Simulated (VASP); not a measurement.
Crystal: Sb5Se.

```
Sb Se
1.0
     0.00000    4.53645    4.53645
     4.53645    0.00000    4.53645
     4.53645    4.53645    0.00000
Sb Se
5 1
Direct
  0.25000 0.25000 0.25000
  0.12616 0.62461 0.62461
  0.62461 0.62461 0.62461
  0.62461 0.62461 0.12616
  0.62461 0.12616 0.62461
  0.00000 0.00000 0.00000
```

The cell was generated, and may not be a known phase.

- Program: VASP 6.6.1
- Task: relaxation of cell and atoms
- Functional: PBE
- Potentials or basis: VASP PAW PBE potentials, release 64 (Sb, Se)
- Cutoff: 600 eV
- k mesh: 4 × 4 × 4
- Occupations: gaussian, width 0.1 eV
- Spin: no spin polarisation

At the start: pressure -4.4 GPa; volume 31.12 Å³/atom.

Q: How do energy, volume and symmetry change on relaxing?

A: Over 6 steps the energy falls by 47.3 meV/atom and the volume is 28.11 Å³/atom (-9.7 %); space group F-43m (No. 216, to 0.1 Å) before and after.

The path:
```tsv
step	energy change (eV)	largest force (eV/Å)	pressure (GPa)	volume (Å³)
1	0.0000	0.1110	-4.41	186.71
2	-0.2642	0.0716	1.32	164.50
3	-0.2795	0.0943	0.03	168.29
4	-0.2794	0.0958	-0.08	168.65
5	-0.2809	0.0801	-0.07	168.65
6	-0.2839	0.0335	-0.03	168.66
```

Final structure:
```xyz
6
Lattice="0.0000 4.3852 4.3852 4.3852 0.0000 4.3852 4.3852 4.3852 0.0000" Properties=species:S:1:pos:R:3 pbc="T T T"
Sb    2.1926    2.1926    2.1926
Sb    5.4906    3.2799    3.2799
Sb    5.4906    5.4906    5.4906
Sb    3.2799    3.2799    5.4906
Sb    3.2799    5.4906    3.2799
Se    0.0000    0.0000    0.0000
```

Caveat: the highest band isn't always empty, so the run may have too few bands.

The PBE cell relaxation behind this (6 atoms in its input) took 2.7 min (wall time) on one MPI rank of Intel Xeon 8259CL. The command was `mpirun -np 1 vasp_std > vasp.out`. The host was shared with other jobs, which can slow a run.

Follow-up:

The output of the VASP run above holds a warning:

```
Your highest band is occupied at some k-points! Unless you are
performing a calculation for an insulator or semiconductor, without
unoccupied bands, you have included TOO FEW BANDS!! Please increase
the parameter NBANDS in file INCAR to ensure that the highest band
is unoccupied at all k-points. It is always recommended to include
a few unoccupied bands to accelerate the convergence of
molecular-dynamics runs (even for insulators or semiconductors),
since the presence of unoccupied bands improves wavefunction
prediction and helps to suppress 'band-crossings'.
```

With 19 bands the highest one wasn't always empty. A run without an empty band can't tell whether further states should be occupied, and if they should, its results are off.

So the calculation was run again with this line in the INCAR, and nothing else changed:

```
NBANDS = 27
```

The warning no longer appears.

|  | first run | second run |
| --- | --- | --- |
| relaxed volume per atom (Å³) | 28.11 | 28.11 |

Here the values hardly move, which could only be known by checking.

Both runs used VASP 6.6.1, the later one in a build with local bug fixes. The second took 162 s on one core of an Intel Xeon 6975P-C, on a shared host.
